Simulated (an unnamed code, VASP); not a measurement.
# ZrSnSe2S2: VASP beside the unnamed code

One calculation is typed for both programs; each brings its own data sets. How far apart do they land? The cell is taken from a series of runs on this material, whose earlier steps may have relaxed, scaled, displaced or heated it; both programs get it as it stands.

Calculated with the unnamed code; plane waves, with VASP 6.6.1 beside it; G0W0 gap at PBEsol.

## Step 1: Starting point

The cell holds 6 atoms: 1 Sn, 2 S, 2 Se and 1 Zr. Cell: a = 3.675 Å, b = 3.675 Å, c = 40.900 Å, α = 90.0°, β = 90.0°, γ = 120.0°. Vacuum lies along c.

Coordinates:

```xyz
6
Lattice="3.6753 0.0000 0.0000 -1.8376 3.1829 0.0000 0.0000 0.0000 40.9000" Properties=species:S:1:pos:R:3
Sn    0.0000    0.0000   17.6405
S     0.0000    2.1219   19.1084
S     1.8376    1.0610   24.8753
Se    1.8376    1.0610   16.0247
Se    0.0000    0.0000   21.8580
Zr    0.0000    2.1219   23.4875
```

## Step 2: VASP: G0W0 gap, PBEsol

Quasiparticle shifts depend on high empty states and on the cores, so they are the hardest test of two PAW sets.

Lines of VASP's logs that name or quote its potential files are left out.

The run reads the wave functions of an earlier VASP run, which isn't shown here.

Contents of INCAR:

```
SYSTEM = ZrSnSe2S2
PREC = Accurate
ENCUT = 370
ISMEAR = 0
SIGMA = 0.01
LREAL = .FALSE.
GGA = PS
NBANDS = 310
LASPH = .TRUE.
ALGO = EVGW0
NELMGW = 1
ENCUTGW = 41
NOMEGA = 64
PRECFOCK = Fast
NBANDSGW = 33
LWAVE = .FALSE.
LCHARG = .FALSE.
```

Contents of POSCAR:

```
ZrSnSe2S2
1.0
    3.6752749724      0.0000000000      0.0000000000
   -1.8376374862      3.1828814920      0.0000000000
    0.0000000000      0.0000000000     40.9000000000
Sn S Se Zr
1 2 2 1
Direct
    0.0000000000      0.0000000000      0.4313077583
    0.3333333333      0.6666666667      0.4671975834
    0.6666666667      0.3333333333      0.6081979989
    0.6666666667      0.3333333333      0.3918020011
    0.0000000000      0.0000000000      0.5344260935
    0.3333333333      0.6666666667      0.5742667218
```

Contents of KPOINTS:

```
Automatic mesh
0
Gamma
6 6 1
0 0 0
```

PAW data sets: Sn_d_GW, S_GW, Se_GW and Zr_sv_GW (PBE family, release 64).

Started as:

```sh
$ export OMP_NUM_THREADS=3
$ mpirun -np 1 vasp_std
```

Numbers of over 12 decimals in the logs are rounded to 6 here.

The log of the run:

```text
[banner, memory and clock lines left out]
running    1 mpi-ranks, on    1 nodes
 distrk:  each k-point on    1 cores,    1 groups
 distr:  one band on    1 cores,    1 groups
 Offloading initialized ...    1 GPUs detected
 POSCAR found type information on POSCAR SnS SeZr
 POSCAR found :  4 types and       6 ions
|                                                                             |
|               ----> ADVICE to this user running VASP <----                  |
|                                                                             |
|     You enforced a specific xc type in the INCAR file but a different       |
|     [... a line on the potential file left out ...]
|     I HOPE YOU KNOW WHAT YOU ARE DOING!                                     |
|                                                                             |

|                                                                             |
|           W    W    AA    RRRRR   N    N  II  N    N   GGGG   !!!           |
|           W    W   A  A   R    R  NN   N  II  NN   N  G    G  !!!           |
|           W    W  A    A  R    R  N N  N  II  N N  N  G       !!!           |
|           W WW W  AAAAAA  RRRRR   N  N N  II  N  N N  G  GGG   !            |
|           WW  WW  A    A  R   R   N   NN  II  N   NN  G    G                |
|           W    W  A    A  R    R  N    N  II  N    N   GGGG   !!!           |
|                                                                             |
|     The default for ENCUTGWSOFT is different in this version of VASP.       |
|     please manually set ENCUTGWSOFT =41 in the INCAR file.                  |
|                                                                             |

 LDA part: xc-table for (Slater+PW92), standard interpolation
 found WAVECAR, reading the header
 POSCAR, INCAR and KPOINTS ok, starting setup
 FFT: planning ... GRIDC
 FFT: planning ... GRID_SOFT
 FFT: planning ... GRID
 reading WAVECAR
 the WAVECAR file was read successfully
 initial charge from wavefunction

 The Fermi energy was updated, please check that it is located mid-gap
 values below the HOMO (VB) or above the LUMO (CB) will cause erroneous energies
 E-fermi :  -2.4960

 calculate exact exchange contribution
 the WAVEDER file was read successfully
|                                                                             |
|           W    W    AA    RRRRR   N    N  II  N    N   GGGG   !!!           |
|           W    W   A  A   R    R  NN   N  II  NN   N  G    G  !!!           |
|           W    W  A    A  R    R  N N  N  II  N N  N  G       !!!           |
|           W WW W  AAAAAA  RRRRR   N  N N  II  N  N N  G  GGG   !            |
|           WW  WW  A    A  R   R   N   NN  II  N   NN  G    G                |
|           W    W  A    A  R    R  N    N  II  N    N   GGGG   !!!           |
|                                                                             |
|     Automatic setting of frequency mesh for GW failed. Frequency mesh       |
|     properly not suitable for determining QP energies. Consider             |
|     increasing number of kpoints.                                           |
|                                                                             |

energies w=
    0.000    0.000    0.525    0.000    1.048    0.000    1.569    0.000
    2.087    0.000    2.601    0.000    3.110    0.000    3.614    0.000
    4.112    0.000    4.603    0.000    5.088    0.000    5.566    0.000
    6.038    0.000    6.503    0.000    6.963    0.000    7.418    0.000
    7.868    0.000    8.313    0.000    8.755    0.000    9.193    0.000
    9.630    0.000   10.065    0.000   10.500    0.000   10.935    0.000
   11.372    0.000   11.811    0.000   12.253    0.000   12.700    0.000
   13.153    0.000   13.612    0.000   14.080    0.000   14.558    0.000
   15.048    0.000   15.551    0.000   16.069    0.000   16.605    0.000
   17.160    0.000   17.738    0.000   18.342    0.000   18.974    0.000
   19.640    0.000   20.343    0.000   21.088    0.000   21.882    0.000
   22.732    0.000   23.646    0.000   24.634    0.000   25.707    0.000
   26.880    0.000   28.170    0.000   29.598    0.000   31.190    0.000
   32.978    0.000   35.006    0.000   37.326    0.000   40.010    0.000
   43.152    0.000   46.883    0.000   51.386    0.000   56.929    0.000
   63.914    0.000   72.984    0.000   85.219    0.000  102.605    0.000
 responsefunction array rank=     318
 LDA part: xc-table for (Slater+PW92), standard interpolation

 allocating  64 responsefunctions rank=   318
 shmem allocating  64 responsefunctions rank=   318
 response function shared by NCSHMEM nodes    1
 Doing            64  frequencies on each core in blocks of            64
NQ=   1    0.0000    0.0000    0.0000,
|.........|.........|.........|.........|.........|.........|.........|.........
 performed        656000 updates of chi_q(r,r)
 total number of BLAS operations        336.03 Gflops
NQ=   2    0.1667    0.0000    0.0000,
|.........|.........|.........|.........|.........|.........|.........|.........
 performed       1721000 updates of chi_q(r,r)
 total number of BLAS operations        971.27 Gflops
NQ=   3    0.3333    0.0000    0.0000,
|.........|.........|.........|.........|.........|.........|.........|.........
 performed       2786000 updates of chi_q(r,r)
 total number of BLAS operations       1634.74 Gflops
NQ=   4    0.5000    0.0000    0.0000,
|.........|.........|.........|.........|.........|.........|.........|.........
 performed       3667000 updates of chi_q(r,r)
 total number of BLAS operations       2244.13 Gflops
NQ=   5    0.1667    0.1667    0.0000,
|.........|.........|.........|.........|.........|.........|.........|.........
 performed       4793000 updates of chi_q(r,r)
 total number of BLAS operations       2950.86 Gflops
NQ=   6    0.3333    0.1667    0.0000,
|.........|.........|.........|.........|.........|.........|.........|.........
 performed       6042000 updates of chi_q(r,r)
 total number of BLAS operations       3832.64 Gflops
NQ=   7    0.3333    0.3333    0.0000,
|.........|.........|.........|.........|.........|.........|.........|.........
 performed       6800000 updates of chi_q(r,r)
 total number of BLAS operations       4446.28 Gflops
 resolving degeneracies of screened two electron integrals

 calculate QP shifts <psi_nk| G(iteration)W_0 |psi_nk>: iteration 1
 entering main loop
```

Hardware: 1 × NVIDIA H100 80GB HBM3 (shared with other runs) with 1 MPI rank × 3 threads of AMD EPYC 7R13 (Zen 3), shared host.

From OUTCAR (step 2):

```text
ion  position               nearest neighbor table
   1  0.000  0.000  0.431-   2 2.58   2 2.58   2 2.58   4 2.67   4 2.67   4 2.67
   2  0.333  0.667  0.467-   1 2.58   1 2.58   1 2.58
   3  0.667  0.333  0.608-   6 2.54   6 2.54   6 2.54
   4  0.667  0.333  0.392-   1 2.67   1 2.67   1 2.67
   5  0.000  0.000  0.534-   6 2.68   6 2.68   6 2.68
   6  0.333  0.667  0.574-   3 2.54   3 2.54   3 2.54   5 2.68   5 2.68   5 2.68

  LATTYP: Found a hexagonal cell.
 ALAT       =     3.6752749724
 C/A-ratio  =    11.1284190454

 Subroutine GETGRP returns: Found  6 space group operations
 (whereof  6 operations were pure point group operations)

The static configuration has the point symmetry C_3v.

 Found      7 irreducible k-points:

   k-points           NKPTS =      7   k-points in BZ     NKDIM =     36   number of bands    NBANDS=    310

   dimension x,y,z NGX =    24 NGY =   24 NGZ =  270
   dimension x,y,z NGXF=    48 NGYF=   48 NGZF=  540

   ENCUT  =  370.0 eV  27.19 Ry    5.21 a.u.   5.76  5.76 64.15*2*pi/ulx,y,z

   NELECT =      50.0000    total number of electrons

  energy-cutoff  :      370.00
  volume of cell :      478.45
      direct lattice vectors                 reciprocal lattice vectors
     3.675274972  0.000000000  0.000000000     0.272088485  0.157090360 -0.000000000
    -1.837637486  3.182881492  0.000000000     0.000000000  0.314180720  0.000000000
     0.000000000  0.000000000 40.900000000     0.000000000 -0.000000000  0.024449878

 k-points in reciprocal lattice and weights: Automatic mesh
   0.00000000  0.00000000  0.00000000       0.028
   0.16666667  0.00000000  0.00000000       0.167
   0.33333333  0.00000000  0.00000000       0.167
   0.50000000  0.00000000  0.00000000       0.083
   0.16666667  0.16666667  0.00000000       0.167
   0.33333333  0.16666667  0.00000000       0.333
   0.33333333  0.33333333  0.00000000       0.056

 E-fermi :  -2.4960

 QP shifts <psi_nk| G(iteration)W_0 |psi_nk>: iteration 1
 for sc-GW calculations column KS-energies equals QP-energies in previous step
 and V_xc(KS)=  KS-energies - (<T + V_ion + V_H > + <T+V_H+V_ion>^1  + <V_x>^1)
 k-point   1 :       0.0000    0.0000    0.0000
  band No.  KS-energies  QP-energies   sigma(KS)   V_xc(KS)     V^pw_x(r,r')   Z            occupation Imag(sigma)
    ...
     22      -2.9422      -3.0542     -12.6802     -12.5345     -14.4993       0.7683       2.0000       0.1307
     23      -2.9422      -3.0542     -12.6802     -12.5345     -14.4993       0.7683       2.0000       0.1307
     24      -2.7200      -2.7830     -13.0895     -13.0081     -14.7706       0.7739       2.0000       0.1101
     25      -2.7200      -2.7830     -13.0895     -13.0081     -14.7706       0.7739       2.0000       0.1101
     26      -1.5119      -0.2342     -12.2763     -13.9503      -8.4377       0.7633       0.0000      -0.1878
     27      -1.5119      -0.2342     -12.2763     -13.9503      -8.4377       0.7633       0.0000      -0.1878
     28      -1.0635       0.0142     -10.8954     -12.2604      -8.0098       0.7896       0.0000      -0.1368
     29      -0.5365       0.6718     -11.5800     -13.1535      -8.0304       0.7678       0.0000      -0.2094
    ...

 k-point   2 :       0.1667    0.0000    0.0000
  band No.  KS-energies  QP-energies   sigma(KS)   V_xc(KS)     V^pw_x(r,r')   Z            occupation Imag(sigma)
    ...
     22      -4.1070      -4.2683     -12.5783     -12.3658     -14.5473       0.7594       2.0000       0.1712
     23      -3.4010      -3.4525     -12.9249     -12.8578     -14.4454       0.7673       2.0000       0.1209
     24      -3.1576      -3.3042     -12.8835     -12.6919     -14.8929       0.7652       2.0000       0.1397
     25      -3.0486      -3.1600     -12.8334     -12.6881     -14.6774       0.7662       2.0000       0.1313
     26      -1.5329      -0.3435     -11.8727     -13.4246      -8.2665       0.7664       0.0000      -0.1794
     27      -0.7108       0.5537     -12.4376     -14.1019      -8.5996       0.7598       0.0000      -0.2221
     28      -0.5570       0.6255     -11.0736     -12.5781      -8.3112       0.7860       0.0000      -0.1459
     29      -0.1857       1.0292     -11.8313     -13.4278      -8.0048       0.7609       0.0000      -0.2468
    ...

 k-point   3 :       0.3333    0.0000    0.0000
  band No.  KS-energies  QP-energies   sigma(KS)   V_xc(KS)     V^pw_x(r,r')   Z            occupation Imag(sigma)
    ...
     22      -4.0903      -4.3383     -12.6293     -12.3007     -14.9451       0.7543       2.0000       0.1893
     23      -3.8212      -3.9714     -12.8378     -12.6408     -14.7779       0.7621       2.0000       0.1527
     24      -3.7302      -3.9090     -12.7364     -12.5004     -14.8437       0.7575       2.0000       0.1633
     25      -3.3257      -3.4734     -12.8539     -12.6601     -14.8048       0.7623       2.0000       0.1432
     26      -1.9934      -0.9050     -11.3821     -12.7908      -8.1290       0.7727       0.0000      -0.1523
     27      -1.5207      -0.4638     -10.4767     -11.8134      -7.9206       0.7907       0.0000      -0.1161
     28      -0.0219       1.3582     -12.8094     -14.6562      -8.2915       0.7473       0.0000      -0.2823
     29       0.2472       1.5474     -12.2553     -13.9797      -7.8965       0.7540       0.0000      -0.2869
    ...

 k-point   4 :       0.5000    0.0000    0.0000
  band No.  KS-energies  QP-energies   sigma(KS)   V_xc(KS)     V^pw_x(r,r')   Z            occupation Imag(sigma)
    ...
     22      -4.4357      -4.7057     -12.4680     -12.1091     -14.7926       0.7526       2.0000       0.2037
     23      -3.8384      -4.0392     -12.8052     -12.5413     -14.9381       0.7607       2.0000       0.1613
     24      -3.7825      -4.0050     -12.7152     -12.4206     -14.9133       0.7556       2.0000       0.1696
     25      -3.4405      -3.6046     -12.8721     -12.6567     -14.8791       0.7618       2.0000       0.1481
     26      -2.2720      -1.2582     -10.9270     -12.2241      -8.1719       0.7816       0.0000      -0.1196
     27      -1.9801      -0.9433     -10.8188     -12.1420      -8.0930       0.7836       0.0000      -0.1219
     28       0.2260       1.7030     -13.2755     -15.2652      -8.4075       0.7424       0.0000      -0.3042
     29       0.5578       2.0045     -13.0798     -15.0332      -8.1310       0.7406       0.0000      -0.3389
    ...

[... 3 further parts left out ...]
```

## Going back to the frequency grid

The log of VASP's run of step 2 holds a warning that should have been acted on:

```text
 -----------------------------------------------------------------------------
|                                                                             |
|           W    W    AA    RRRRR   N    N  II  N    N   GGGG   !!!           |
|           W    W   A  A   R    R  NN   N  II  NN   N  G    G  !!!           |
|           W    W  A    A  R    R  N N  N  II  N N  N  G       !!!           |
|           W WW W  AAAAAA  RRRRR   N  N N  II  N  N N  G  GGG   !            |
|           WW  WW  A    A  R   R   N   NN  II  N   NN  G    G                |
|           W    W  A    A  R    R  N    N  II  N    N   GGGG   !!!           |
|                                                                             |
|     Automatic setting of frequency mesh for GW failed. Frequency mesh       |
|     properly not suitable for determining QP energies. Consider             |
|     increasing number of kpoints.                                           |
|                                                                             |
 -----------------------------------------------------------------------------
```

The input set NOMEGA = 64 and nothing else about the grid, which reaches 103 eV with a spacing of 0.43 eV near 10 eV. Its first step, 0.53 eV, is too large beside a starting gap of 0.45 eV. The warning suggests more k points, but the grid itself can be refined on the same mesh. A coarse grid also brings a wide broadening, because the default CSHIFT goes as OMEGAMAX/NOMEGA, and that shifts the quasiparticle levels.

The cure is more frequencies, with the end of the grid's dense part (OMEGAMAX) set by hand. CSHIFT is fixed as well, or the broadening would change with every grid. After a fresh ground state and empty bands, the GW step runs with these changes:

```diff
-NOMEGA = 64
+NOMEGA = 384
+MAXMEM = 1400
+OMEGAMAX = 30
+CSHIFT = 0.2
```

MAXMEM only caps each rank's memory. Started by `mpirun -np 31 vasp_std`, it gives these band edges in OUTCAR:

```text
 k-point   1 :       0.0000    0.0000    0.0000
  band No.  KS-energies  QP-energies   sigma(KS)   V_xc(KS)     V^pw_x(r,r')   Z            occupation Imag(sigma)
    ...
     25      -2.7200      -2.7040     -12.9874     -13.0081     -14.7706       0.7757       2.0000       0.0228
    ...
 k-point   4 :       0.5000    0.0000    0.0000
  band No.  KS-energies  QP-energies   sigma(KS)   V_xc(KS)     V^pw_x(r,r')   Z            occupation Imag(sigma)
    ...
     26      -2.2720      -1.3554     -11.0380     -12.2241      -8.1719       0.7727       0.0000      -0.0364
```

One finer run alone wouldn't show convergence, so it is part of a series:

| run | NOMEGA | OMEGAMAX (eV) | CSHIFT (eV) | spacing near 10 eV (eV) | grid warning | gap (eV) |
| --- | --- | --- | --- | --- | --- | --- |
| first run | 64 | default | default | 0.43 | yes | 1.525 |
| the same again | 64 | default | default | 0.43 | yes | 1.525 |
| test | 192 | 30 | 0.4 | 0.17 | no | 1.401 |
| test | 192 | 30 | 0.2 | 0.17 | no | 1.350 |
| rerun | 384 | 30 | 0.2 | 0.14 | no | 1.349 |
| test | 384 | 30 | 0.1 | 0.14 | no | 1.330 |

Doubling the grid from 192 to 384 points moves the gap by 1 meV, and the warning is gone. By the logs the larger grid is hardly any finer near 10 eV, so it doesn't test the spacing there. Halving the broadening from 0.4 to 0.2 eV moves it by 52 meV, and halving it again by 19 meV. Apart from that spacing, that leaves about 0.04 eV of doubt from the frequency integration. The first run was on 1 × NVIDIA H100 80GB HBM3 (shared with other runs) with 1 MPI rank × 3 threads of AMD EPYC 7R13 (Zen 3), shared host. The new runs used another build of VASP 6.6.1, on 31 MPI ranks of AMD EPYC (Zen 4) in a virtual machine, shared host.

The quasiparticle gap on this mesh is 1.35 eV, not 1.52 eV: the first grid put it 0.18 eV (13 %) too high. The smallest direct gap goes from 2.35 to 2.16 eV. Any other number that rests on VASP's first quasiparticle levels is still that of the coarse grid. Convergence in the bands, the response cutoff and the k mesh is a separate matter, which this test doesn't settle.

(Continued in part 2 of 2.)

[Lines on the potential files, build, host, timing and source positions are cut from VASP's logs without a mark.]

[Logs are printed without paths, hosts, clocks, repeated set-up lines and the standing remarks that a program may print on its own settings, such as how far it seeks lower states.]

[Hosts, paths, dates, database ids (printed as entryN), source tags and the programs' standing remarks are cut or masked in the printed files.]
